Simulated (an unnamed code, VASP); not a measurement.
# Cross-check of GaAs between VASP and the unnamed code, part 2 of 3

One calculation is typed for both programs; each brings its own data sets. How far apart do they land? The cell is taken from a series of runs on this material, whose earlier steps may have relaxed, scaled, displaced or heated it; both programs get it as it stands.

VASP 6.6.1 and the unnamed code.

So far: The structure; the unnamed code: zone-centre phonons, LDA, pair 1.

## (3) VASP: zone-centre phonons, LDA, pair 1

Level of this step: LDA; plane waves and PAW (Ga_d, As) (VASP).

The same cell, functional (in two slightly different forms) and mesh now go to VASP, with its own data sets.

Lines of VASP's logs that name or quote its potential files are left out.

Input file INCAR:

```
SYSTEM = GaAs
PREC = Accurate
ENCUT = 500
EDIFF = 1E-08
NELM = 120
ISMEAR = 0
SIGMA = 0.01
LREAL = .FALSE.
ALGO = Normal
GGA = CA
NBANDS = 15
LORBIT = 11
LWAVE = .FALSE.
LCHARG = .FALSE.
ISIF = 2
IBRION = 8
LEPSILON = .TRUE.
LASPH = .TRUE.
GGA_COMPAT = .FALSE.
EFERMI = MIDGAP
KPAR = 2
```

Input file POSCAR:

```
GaAs
1.0
    0.0000000000      2.7921931407      2.7921931407
    2.7921931407      0.0000000000      2.7921931407
    2.7921931407      2.7921931407      0.0000000000
Ga As
1 1
Direct
    0.0000000000      0.0000000000      0.0000000000
    0.7500000000      0.7500000000      0.7500000000
```

Input file KPOINTS:

```
Automatic mesh
0
Gamma
12 12 12
0 0 0
```

PAW data sets: Ga_d and As (LDA family, release 64).

Command:

```console
$ mpirun -np 2 vasp_std
```

Numbers of over 12 decimals in the logs are rounded to 6 here.

The program printed:

```text
[banner, memory and clock lines left out]
running    2 mpi-ranks, on    1 nodes
 distrk:  each k-point on    1 cores,    2 groups
 distr:  one band on    1 cores,    1 groups

 POSCAR found type information on POSCAR GaAs
 POSCAR found :  2 types and       2 ions
 LDA part: xc-table for (Slater(with rela. corr.)+CA(PZ))
 , standard interpolation
 POSCAR, INCAR and KPOINTS ok, starting setup
 FFT: planning ... GRIDC
 FFT: planning ... GRID_SOFT
 FFT: planning ... GRID
 WAVECAR not read
 entering main loop
       N       E                     dE             d eps       ncg     rms          rms(c)
DAV:   1     0.812029558900E+02    0.81203E+02   -0.89280E+03  2223   0.166E+03
DAV:   2    -0.331352074636E+01   -0.84516E+02   -0.80747E+02  2426   0.318E+02
DAV:   3    -0.977552356712E+01   -0.64620E+01   -0.64365E+01  2580   0.694E+01
DAV:   4    -0.987696010717E+01   -0.10144E+00   -0.10142E+00  2599   0.965E+00
DAV:   5    -0.987846378143E+01   -0.15037E-02   -0.15036E-02  2762   0.105E+00    0.311E+00
DAV:   6    -0.968691653412E+01    0.19155E+00   -0.23071E-01  3352   0.898E+00    0.183E+00
DAV:   7    -0.964316092719E+01    0.43756E-01   -0.69074E-02  3053   0.206E+00    0.526E-01
DAV:   8    -0.964000937115E+01    0.31516E-02   -0.92396E-03  2706   0.112E+00    0.114E-01
DAV:   9    -0.963997567271E+01    0.33698E-04   -0.72179E-04  2673   0.336E-01    0.416E-02
DAV:  10    -0.963997997782E+01   -0.43051E-05   -0.42064E-05  3393   0.732E-02    0.218E-02
DAV:  11    -0.963998470346E+01   -0.47256E-05   -0.67200E-06  2482   0.405E-02    0.259E-03
DAV:  12    -0.963998458569E+01    0.11777E-06   -0.49217E-07  3199   0.103E-02    0.201E-03
DAV:  13    -0.963998458615E+01   -0.45657E-09   -0.67718E-08  2672   0.214E-03
   1 F= -.96399846E+01 E0= -.96399846E+01  d E =0.000000E+00
 Linear response reoptimize wavefunctions to high precision
DAV:   1    -0.963998458630E+01   -0.14552E-09   -0.12928E-09  2142   0.311E-04
DAV:   2    -0.963998458631E+01   -0.14097E-10   -0.10310E-10  1556   0.104E-04
 Linear response G [H, r] |phi>, progress :
  Direction:   1
       N       E                     dE             d eps       ncg     rms
RMM:   1    -0.424208804169E+02   -0.42421E+02    0.22788E+02  2531   0.232E+02
RMM:   2    -0.534768059954E+02   -0.11056E+02   -0.38095E+01  4429   0.355E+01
RMM:   3    -0.542285721988E+02   -0.75177E+00   -0.23302E+00  4321   0.836E+00
[... 11 lines left out ...]
RMM:  15    -0.542677009747E+02   -0.14157E-05   -0.27201E-05  2525   0.251E-03
RMM:  16    -0.542677004108E+02    0.56398E-06   -0.21389E-05  2436   0.244E-03
RMM:  17    -0.542676996695E+02    0.74125E-06   -0.11985E-05  2354   0.244E-03
 Linear response G [H, r] |phi>, progress :
  Direction:   2
       N       E                     dE             d eps       ncg     rms
RMM:   1    -0.416501558774E+02   -0.41650E+02    0.20097E+02  2562   0.232E+02
RMM:   2    -0.556573081968E+02   -0.14007E+02   -0.30009E+01  4408   0.344E+01
RMM:   3    -0.570049031467E+02   -0.13476E+01   -0.21391E+00  4307   0.819E+00
RMM:   4    -0.570594944661E+02   -0.54591E-01   -0.26319E-01  4586   0.242E+00
RMM:   5    -0.570527698024E+02    0.67247E-02   -0.35375E-02  4587   0.595E-01
RMM:   6    -0.570513734746E+02    0.13963E-02   -0.74639E-03  4701   0.181E-01
RMM:   7    -0.570509732828E+02    0.40019E-03   -0.24928E-03  4744   0.606E-02
RMM:   8    -0.570508055144E+02    0.16777E-03   -0.65731E-04  4800   0.228E-02
RMM:   9    -0.570507622089E+02    0.43306E-04   -0.20705E-04  4752   0.981E-03
RMM:  10    -0.570507521718E+02    0.10037E-04   -0.10296E-04  4596   0.498E-03
RMM:  11    -0.570507455916E+02    0.65802E-05   -0.36549E-05  4139   0.298E-03
RMM:  12    -0.570507436626E+02    0.19291E-05   -0.17156E-05  3588   0.221E-03
RMM:  13    -0.570507433386E+02    0.32397E-06   -0.13870E-05  2930   0.182E-03
RMM:  14    -0.570507430031E+02    0.33553E-06   -0.10515E-05  2620   0.168E-03
RMM:  15    -0.570507433835E+02   -0.38039E-06   -0.14386E-05  2473   0.159E-03
RMM:  16    -0.570507436824E+02   -0.29893E-06   -0.17142E-05  2351   0.158E-03
[...]
change of polarisation eV/A/(eV/A) component  1 :     4.487     2.396     0.492
 dielectric tensor                  component  1 :    19.649     9.959     2.046
 Linear response to external field (no local field effect), progress :
  Direction:   2
       N       E                     dE             d eps       ncg     rms          rms(c)
RMM:   1    -0.236685143507E+00   -0.23669E+00    0.80091E+00  2333   0.929E+00
[...]
RMM:   9    -0.190840946519E+01    0.39262E-04    0.85172E-08 17808   0.371E-03    0.404E-04
RMM:  10    -0.190839580207E+01    0.13663E-04   -0.46579E-07 17464   0.118E-03    0.150E-04
RMM:  11    -0.190838532198E+01    0.10480E-04    0.29612E-07 17632   0.475E-04    0.104E-05
RMM:  12    -0.190838551703E+01   -0.19505E-06   -0.68731E-08 12721   0.171E-04    0.974E-06
 change of polarisation eV/A/(eV/A) component  1 :     3.640     0.989     0.485
 dielectric tensor                  component  1 :    16.127     4.110     2.015
 Linear response to external field, progress :
  Direction:   2
       N       E                     dE             d eps       ncg     rms          rms(c)
RMM:   1    -0.212545894459E+00   -0.21255E+00    0.59078E+00  9054   0.827E+00
RMM:   2    -0.189670651402E+01   -0.16842E+01   -0.37812E-02 16244   0.182E+00    0.163E+00
RMM:   3    -0.185973834598E+01    0.36968E-01   -0.34128E-02 16657   0.106E+00    0.962E-01
RMM:   4    -0.190138070349E+01   -0.41642E-01   -0.35460E-02 16639   0.116E+00    0.110E-01
RMM:   5    -0.190360174857E+01   -0.22210E-02   -0.25170E-03 16520   0.329E-01    0.333E-02
RMM:   6    -0.190823962611E+01   -0.46379E-02   -0.22657E-04 17291   0.103E-01    0.184E-02
RMM:   7    -0.190813026213E+01    0.10936E-03   -0.35152E-05 16621   0.357E-02    0.242E-03
RMM:   8    -0.190845052105E+01   -0.32026E-03   -0.82135E-06 17308   0.110E-02    0.817E-04
RMM:   9    -0.190841122804E+01    0.39293E-04    0.30995E-07 17808   0.369E-03    0.400E-04
RMM:  10    -0.190839761405E+01    0.13614E-04   -0.64634E-07 17464   0.117E-03    0.151E-04
RMM:  11    -0.190838714170E+01    0.10472E-04    0.14855E-08 17627   0.474E-04    0.102E-05
RMM:  12    -0.190838736935E+01   -0.22765E-06   -0.10549E-07 12740   0.172E-04    0.994E-06
 change of polarisation eV/A/(eV/A) component  2 :     0.897     3.640     0.489
 dielectric tensor                  component  2 :     3.729    16.127     2.031
 Linear response to external field, progress :
  Direction:   3
       N       E                     dE             d eps       ncg     rms          rms(c)
RMM:   1    -0.210134598248E+00   -0.21013E+00    0.59319E+00  9052   0.827E+00
RMM:   2    -0.189651241927E+01   -0.16864E+01   -0.37391E-02 16242   0.182E+00    0.163E+00
RMM:   3    -0.185973896526E+01    0.36773E-01   -0.33979E-02 16658   0.106E+00    0.962E-01
RMM:   4    -0.190138231786E+01   -0.41643E-01   -0.35517E-02 16639   0.116E+00    0.110E-01
RMM:   5    -0.190361554889E+01   -0.22332E-02   -0.24901E-03 16519   0.329E-01    0.332E-02
RMM:   6    -0.190824109851E+01   -0.46255E-02   -0.22883E-04 17282   0.103E-01    0.184E-02
RMM:   7    -0.190812955006E+01    0.11155E-03   -0.39248E-05 16620   0.358E-02    0.245E-03
RMM:   8    -0.190845097810E+01   -0.32143E-03   -0.91330E-06 17305   0.110E-02    0.821E-04
RMM:   9    -0.190841128935E+01    0.39689E-04   -0.63683E-07 17809   0.371E-03    0.403E-04
RMM:  10    -0.190839766669E+01    0.13623E-04   -0.70731E-07 17461   0.118E-03    0.151E-04
RMM:  11    -0.190838719236E+01    0.10474E-04    0.41960E-08 17649   0.475E-04    0.104E-05
RMM:  12    -0.190838733078E+01   -0.13841E-06   -0.14988E-07 12722   0.171E-04    0.963E-06
 change of polarisation eV/A/(eV/A) component  3 :     0.748     0.725     3.640
 dielectric tensor                  component  3 :     3.109     3.015    16.127
 Linear response DOF=           2
 Linear response progress:
  Degree of freedom:   1/  2
       N       E                     dE             d eps       ncg     rms          rms(c)
RMM:   1    -0.167267597482E+00   -0.16727E+00    0.11138E-01 10628   0.858E+00
RMM:   2    -0.165448785406E+00    0.18188E-02   -0.25030E-02 16092   0.137E+00    0.446E-02
RMM:   3    -0.165760468218E+00   -0.31168E-03   -0.36195E-03 16762   0.403E-01    0.283E-02
[... 3 lines left out ...]
RMM:   7    -0.165604097218E+00    0.37209E-05   -0.82155E-06 17248   0.592E-03    0.263E-04
RMM:   8    -0.165604562462E+00   -0.46524E-06   -0.52846E-06 17465   0.249E-03    0.748E-05
RMM:   9    -0.165604804586E+00   -0.24212E-06   -0.20777E-06 17244   0.105E-03    0.233E-05
RMM:  10    -0.165604761101E+00    0.43485E-07   -0.10782E-06 17718   0.470E-04    0.119E-05
RMM:  11    -0.165604651290E+00    0.10981E-06   -0.57365E-07 17172   0.210E-04    0.428E-06
RMM:  12    -0.165604615951E+00    0.35339E-07   -0.18743E-07 17339   0.100E-04    0.253E-06
RMM:  13    -0.165604636780E+00   -0.20829E-07   -0.22097E-07 17397   0.484E-05    0.779E-07
RMM:  14    -0.165604634101E+00    0.26788E-08   -0.14395E-07 17202   0.236E-05    0.239E-07
RMM:  15    -0.165604629088E+00    0.50127E-08   -0.84723E-08 13620   0.124E-05    0.500E-08
 first order change of Fermi-energy   0.10561E+01
 force on displaced ion       1 direction 1 : -10.000  -0.000  -0.000
 Born effective charge ion    1 direction 1 :   2.021   0.000   0.000
 Linear response progress:
  Degree of freedom:   2/  2
       N       E                     dE             d eps       ncg     rms          rms(c)
RMM:   1    -0.451772242525E-01   -0.45177E-01    0.60790E-02 18843   0.156E+00
RMM:   2    -0.444161130919E-01    0.76111E-03   -0.43935E-03 15023   0.417E-01    0.834E-02
RMM:   3    -0.443819998655E-01    0.34113E-04   -0.43088E-04 16791   0.133E-01    0.458E-02
RMM:   4    -0.445462829289E-01   -0.16428E-03   -0.93882E-05 16633   0.579E-02    0.415E-03
RMM:   5    -0.445460046769E-01    0.27825E-06   -0.94379E-06 17370   0.173E-02    0.237E-03
RMM:   6    -0.445334411202E-01    0.12564E-04   -0.46129E-07 16648   0.528E-03    0.687E-04
RMM:   7    -0.445333581928E-01    0.82927E-07    0.79904E-08 17204   0.188E-03    0.329E-04
RMM:   8    -0.445319891341E-01    0.13691E-05    0.75873E-08 16850   0.722E-04    0.392E-05
RMM:   9    -0.445319269763E-01    0.62158E-07   -0.32447E-10 17585   0.246E-04    0.146E-05
RMM:  10    -0.445318571985E-01    0.69778E-07   -0.18212E-10 16788   0.900E-05    0.454E-06
RMM:  11    -0.445318538769E-01    0.33216E-08    0.14092E-09 16812   0.354E-05    0.130E-06
 first order change of Fermi-energy  -0.10558E+01
 force on displaced ion       2 direction 1 :  -9.961  -0.000  -0.000
 Born effective charge ion    2 direction 1 :  -2.079   0.000   0.000
 Born effective charges drift removed
 Linear response finished
```

Parts of OUTCAR (step 3):

```text
ion  position               nearest neighbor table
   1  0.000  0.000  0.000-   2 2.42   2 2.42   2 2.42   2 2.42
   2  0.750  0.750  0.750-   1 2.42   1 2.42   1 2.42   1 2.42

  LATTYP: Found a face centered cubic cell.
 ALAT       =     5.5843862814

 Subroutine GETGRP returns: Found 24 space group operations
 (whereof 24 operations were pure point group operations)

The static configuration has the point symmetry T_d .

 Found     72 irreducible k-points:

   k-points           NKPTS =     72   k-points in BZ     NKDIM =     72   number of bands    NBANDS=     15

   dimension x,y,z NGX =    30 NGY =   30 NGZ =   30
   dimension x,y,z NGXF=    60 NGYF=   60 NGZF=   60

   ENCUT  =  500.0 eV  36.75 Ry    6.06 a.u.   7.20  7.20  7.20*2*pi/ulx,y,z

   NELECT =      18.0000    total number of electrons

 k-points in reciprocal lattice and weights: Automatic mesh
   0.00000000  0.00000000  0.00000000       0.001
   0.08333333  0.00000000  0.00000000       0.005
   0.16666667  0.00000000  0.00000000       0.005
   0.25000000  0.00000000  0.00000000       0.005
   0.33333333  0.00000000  0.00000000       0.005
   0.41666667  0.00000000  0.00000000       0.005
   0.50000000  0.00000000  0.00000000       0.002
   0.08333333  0.08333333  0.00000000       0.003
   0.16666667  0.08333333  0.00000000       0.014
[...]
-0.33333333  0.50000000  0.16666667       0.007
  -0.25000000  0.50000000  0.25000000       0.003

 average (electrostatic) potential at core
       1 -67.2148       2 -53.4625

  Total        0.2991019      0.2991019      0.2991019      0.0000000      0.0000000      0.0000000
  in kB       11.0068579     11.0068579     11.0068579      0.0000000      0.0000000      0.0000000
  external PRESSURE =      11.0068579 kB  Pullay stress =       0.0000000 kB

  energy-cutoff  :      500.00
  volume of cell :       43.54
      direct lattice vectors                 reciprocal lattice vectors
     0.000000000  2.792193141  2.792193141    -0.179070707  0.179070707  0.179070707
     2.792193141  0.000000000  2.792193141     0.179070707 -0.179070707  0.179070707
     2.792193141  2.792193141  0.000000000     0.179070707  0.179070707 -0.179070707

 POSITION                                       TOTAL-FORCE (eV/Angst)
 -----------------------------------------------------------------------------------
      0.00000      0.00000      0.00000         0.000000      0.000000      0.000000
      4.18829      4.18829      4.18829        -0.000000     -0.000000     -0.000000
 -----------------------------------------------------------------------------------
    total drift:                                0.000001      0.000001      0.000000

 MACROSCOPIC STATIC DIELECTRIC TENSOR (including local field effects in DFT)
 ------------------------------------------------------
          16.126864     0.000000     0.000000
          -0.000000    16.126864     0.000000
          -0.000000     0.000000    16.126864
 ------------------------------------------------------

 PIEZOELECTRIC TENSOR (including local field effects)  for field in x, y, z        (C/m^2)
          XX          YY          ZZ          XY          YZ          ZX
  --------------------------------------------------------------------------------
  x    -0.00000     0.00000    -0.00000     0.00000     0.80804     0.00000
  y     0.00000     0.00000    -0.00000     0.00000     0.00000     0.80804
  z     0.00000     0.00000    -0.00000     0.80804     0.00000     0.00000

 BORN EFFECTIVE CHARGES (including local field effects) (in |e|, cummulative output)
 ---------------------------------------------------------------------------------
 ion    1
    1     2.05465     0.00000    -0.00000
    2     0.00000     2.05465     0.00000
    3    -0.00000     0.00000     2.05465
 ion    2
    1    -2.05465    -0.00000     0.00000
    2    -0.00000    -2.05465     0.00000
    3     0.00000    -0.00000    -2.05465

 Eigenvectors and eigenvalues of the dynamical matrix
 ----------------------------------------------------

   1 f  =    8.218513 THz    51.638440 2PiTHz  274.140084 cm-1    33.989023 meV
             X         Y         Z           dx          dy          dz
      0.000000  0.000000  0.000000     0.720376   -0.000000    0.000000
      4.188290  4.188290  4.188290    -0.693584    0.000000    0.000000

   2 f  =    8.218513 THz    51.638440 2PiTHz  274.140084 cm-1    33.989023 meV
             X         Y         Z           dx          dy          dz
      0.000000  0.000000  0.000000    -0.000000   -0.000000    0.720376
      4.188290  4.188290  4.188290     0.000000    0.000000   -0.693584

   3 f  =    8.218513 THz    51.638440 2PiTHz  274.140084 cm-1    33.989023 meV
             X         Y         Z           dx          dy          dz
      0.000000  0.000000  0.000000    -0.000000   -0.720376   -0.000000
      4.188290  4.188290  4.188290    -0.000000    0.693584    0.000000

   4 f/i=    0.007974 THz     0.050103 2PiTHz    0.265988 cm-1     0.032978 meV
             X         Y         Z           dx          dy          dz
      0.000000  0.000000  0.000000     0.592425    0.351989   -0.078714
      4.188290  4.188290  4.188290     0.615309    0.365585   -0.081755

   5 f/i=    0.007974 THz     0.050103 2PiTHz    0.265988 cm-1     0.032978 meV
             X         Y         Z           dx          dy          dz
      0.000000  0.000000  0.000000     0.227221   -0.246664    0.607113
      4.188290  4.188290  4.188290     0.235998   -0.256192    0.630565

   6 f/i=    0.007974 THz     0.050103 2PiTHz    0.265988 cm-1     0.032978 meV
             X         Y         Z           dx          dy          dz
      0.000000  0.000000  0.000000     0.280112   -0.544353   -0.326001
      4.188290  4.188290  4.188290     0.290932   -0.565380   -0.338593

 MACROSCOPIC STATIC DIELECTRIC TENSOR IONIC CONTRIBUTION
 ------------------------------------------------------
           1.758074    -0.000000     0.000000
          -0.000000     1.758074     0.000000
           0.000000     0.000000     1.758074
 ------------------------------------------------------

 ELASTIC MODULI CONTR FROM IONIC RELAXATION (kBar)
 Direction    XX          YY          ZZ          XY          YZ          ZX
 --------------------------------------------------------------------------------
 XX          -0.0000      0.0000      0.0000     -0.0000      0.0000     -0.0000
 YY           0.0000     -0.0000     -0.0000     -0.0000     -0.0000     -0.0000
 ZZ           0.0000     -0.0000     -0.0000      0.0000     -0.0000     -0.0000
 XY          -0.0000     -0.0000      0.0000   -225.3929     -0.0000     -0.0000
 YZ           0.0000     -0.0000     -0.0000     -0.0000   -225.3929      0.0000
 ZX          -0.0000     -0.0000     -0.0000     -0.0000      0.0000   -225.3929
 --------------------------------------------------------------------------------

 PIEZOELECTRIC TENSOR IONIC CONTR  for field in x, y, z        (C/m^2)
          XX          YY          ZZ          XY          YZ          ZX
  --------------------------------------------------------------------------------
  x     0.00000    -0.00000    -0.00000    -0.00000    -0.59233     0.00000
  y    -0.00000    -0.00000    -0.00000    -0.00000     0.00000    -0.59233
  z    -0.00000    -0.00000     0.00000    -0.59233    -0.00000    -0.00000
```

With a direct gap this small, the dielectric response converges slowly with the mesh, so tensor and charges are uncertain; a mesh that holds the point of the least gap tends to give too large a tensor.

## (4) Comparison

Known differences besides the potentials themselves: the two LDA forms differ slightly; fixed occupations in the unnamed code, narrow Gaussian smearing in VASP; VASP's response is taken on the typed mesh, the unnamed code refines its own for the field response alone; the data sets hold 28 valence electrons in the unnamed code (on its PAW soft_1 files) and 18 in VASP; the cutoff is 420 eV in the unnamed code and 500 eV in VASP; VASP's log shows a relativistic correction to its local exchange, the unnamed code's none. Total energies have different zeros and are not compared.

Compared:

| quantity | unnamed code | VASP | difference |
| --- | --- | --- | --- |
| ε∞ xx | 13.67 | 16.13 | -15.20 % |
| ε∞ yy | 13.67 | 16.13 | -15.20 % |
| ε∞ zz | 13.67 | 16.13 | -15.20 % |
| Born charge of Ga1 (mean of the diagonal) (e) | 2.04 | 2.05 | -0.01 |
| Born charge of As2 (mean of the diagonal) (e) | -2.04 | -2.05 | +0.01 |
| optical mode 1 to 3 (cm⁻¹) | 272.1 | 274.1 | -0.74 % |

Modes are paired by rising frequency, not by their patterns, so a pair may set unlike modes beside each other; they are those without the splitting of longitudinal modes.

## Going back: too coarse a k mesh for the dielectric tensor

The dielectric tensor of VASP's phonon run in step 3 comes from a 12×12×12 mesh. It converges far more slowly with the k mesh than the energy does, because the transitions with the least energy weigh most and often lie in a small part of the zone. VASP doesn't warn of that, so only denser meshes can show it.

The rerun has a denser mesh (without the modes, to save time). Changes to INCAR:

```diff
-IBRION = 8
-KPAR = 2
```

KPOINTS:

```
Automatic mesh
0
Gamma
48 48 48
0 0 0
```

VASP rounds the bands to 16 for these ranks. The runs of the test:

| run | k mesh | ε∞ xx | Born charge xx of the first Ga (e) | Born charge xx of the first As (e) |
| --- | --- | --- | --- | --- |
| first run | 12×12×12 | 16.127 | 2.055 | -2.055 |
| the same again | 12×12×12 | 16.127 | 2.055 | -2.055 |
| test | 18×18×18 | 14.044 | 2.030 | -2.030 |
| test | 24×24×24 | 13.640 | 2.026 | -2.026 |
| test | 36×36×36 | 13.491 | 2.025 | -2.025 |
| rerun | 48×48×48 | 13.472 | 2.025 | -2.025 |

The last two rows agree within 0.020 in ε∞ and 0.001 e, so these results are converged in this setting to about that. The first run was on 2 MPI ranks of AMD EPYC 9R45 (Zen 5), shared host. The new runs used another build of VASP 6.6.1, and the rerun was on 8 MPI ranks of AMD EPYC (Zen 4) in a virtual machine, shared host.

ε∞ xx goes from 16.127 to 13.472 (-16.5 %). The new values replace the first ones. The other numbers above are still those of the first settings.

Beside the unnamed code, whose run is unchanged and keeps its own mesh (differences are the unnamed code less VASP):

| quantity | unnamed code | VASP, first | VASP, rerun | difference, first | difference, rerun |
| --- | --- | --- | --- | --- | --- |
| ε∞ xx | 13.675 | 16.127 | 13.472 | -2.452 | +0.203 |
| mean Born charge of the first Ga (e) | 2.041 | 2.055 | 2.025 | -0.013 | +0.016 |
| mean Born charge of the first As (e) | -2.041 | -2.055 | -2.025 | +0.013 | -0.016 |

The rerun lies closer to the unnamed code in some rows, and farther from it in others.

(Continued in part 3 of 3.)

[Lines on the potential files, build, host, timing and source positions are cut from VASP's logs without a mark.]

[Logs are printed without paths, hosts, clocks, repeated set-up lines and the standing remarks that a program may print on its own settings, such as how far it seeks lower states.]

[Hosts, paths, dates, database ids (printed as entryN), source tags and the programs' standing remarks are cut or masked in the printed files.]
